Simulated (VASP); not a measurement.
Wanted: the native input for a VASP 6.6.1 run.

* Task: single point
* Functional: PBEsol
* Potentials or basis: VASP PAW PBE potentials, release 64 (Mg_sv, O)
* Cutoff: 600 eV
* k mesh: 6 × 6 × 6
* Occupations: gaussian, width 0.01 eV
* Spin: no spin polarisation
* Dipole correction: no
* Further INCAR settings: ALGO = Normal; EDIFF = 1e-06; NBANDS = 18

The structure of MgO2 lies in POSCAR:

```
MgO2
1.0
    1.5784791300      0.9113353506      3.4618981106
   -1.5784791300      0.9113353506      3.4618981106
    0.0000000000     -1.8226707012      3.4618981106
Mg O
1 2
Direct
    0.0000000000      0.0000000000      0.0000000000
    0.4291159763      0.4291159763      0.4291159763
    0.5708840237      0.5708840237      0.5708840237
```

These files were run (other wordings do the same):

INCAR

```
SYSTEM = MgO2
PREC = Accurate
ENCUT = 600
EDIFF = 1E-6
ISMEAR = 0
SIGMA = 0.01
LREAL = .False.
LASPH = .True.
NELM = 120
ALGO = Normal
ISIF = 2
LWAVE = .False.
LCHARG = .False.
GGA = PS
NBANDS = 18
GGA_COMPAT = .False.
```

KPOINTS

```
Automatic mesh
0
Gamma
  6 6 6
  0 0 0
```

Potentials or basis: VASP PAW PBE potentials, release 64 (Mg_sv, O).

The run is started by

```sh
$ cat potpaw_PBE.64/Mg_sv/POTCAR potpaw_PBE.64/O/POTCAR > POTCAR
$ mpirun -np 1 vasp_std > vasp.out
```

Results of the run:

| Item | Value |
| --- | --- |
| Pressure | 0.6 GPa |
| Largest force | 0.047 eV/Å |
| Band gap on the k mesh | 2.41 eV, direct |

Caveat: the cutoff is under 1.25 times the usual one of these potentials, so pressure, stress and relaxed cells hold a basis-set (Pulay) error; the PAW data sets were made with another functional, which shifts forces and pressure a little.

Run time: 22 s on 1 thread of Intel(R) Xeon(R) Platinum 8375C CPU @ 2.90GHz (Ice Lake), with other jobs on the host, peak memory 0.17 GiB.

Checking the settings:

A setting needs another look in the VASP run above. ENCUT = 600 eV leaves little margin over the default cutoff (ENMAX) of the Mg_sv potential. An incomplete basis shows most in the stress, where it acts as a false pressure (Pulay stress), and so also in a relaxed cell. The usual choice for stresses is about 1.3 times the largest ENMAX.

So the calculation was run again with this line in the INCAR, and nothing else changed:

```
ENCUT = 650
```

|  | first run | second run |
| --- | --- | --- |
| pressure (GPa) | 0.61 | 0.33 |
| gap on the k mesh (eV) | 2.41 | 2.41 |
| largest force on an atom (eV/Å) | 0.047 | 0.038 |

With the change the pressure falls by 0.28 GPa. As far as this setting goes, the second run's values are the better ones. The other settings and the input cell are as before, and weren't tested.

Both runs used VASP 6.6.1, the later one in a build with local bug fixes that don't change this comparison. The second took 22 s on one core of an Intel Xeon 6975P-C, on a shared host.
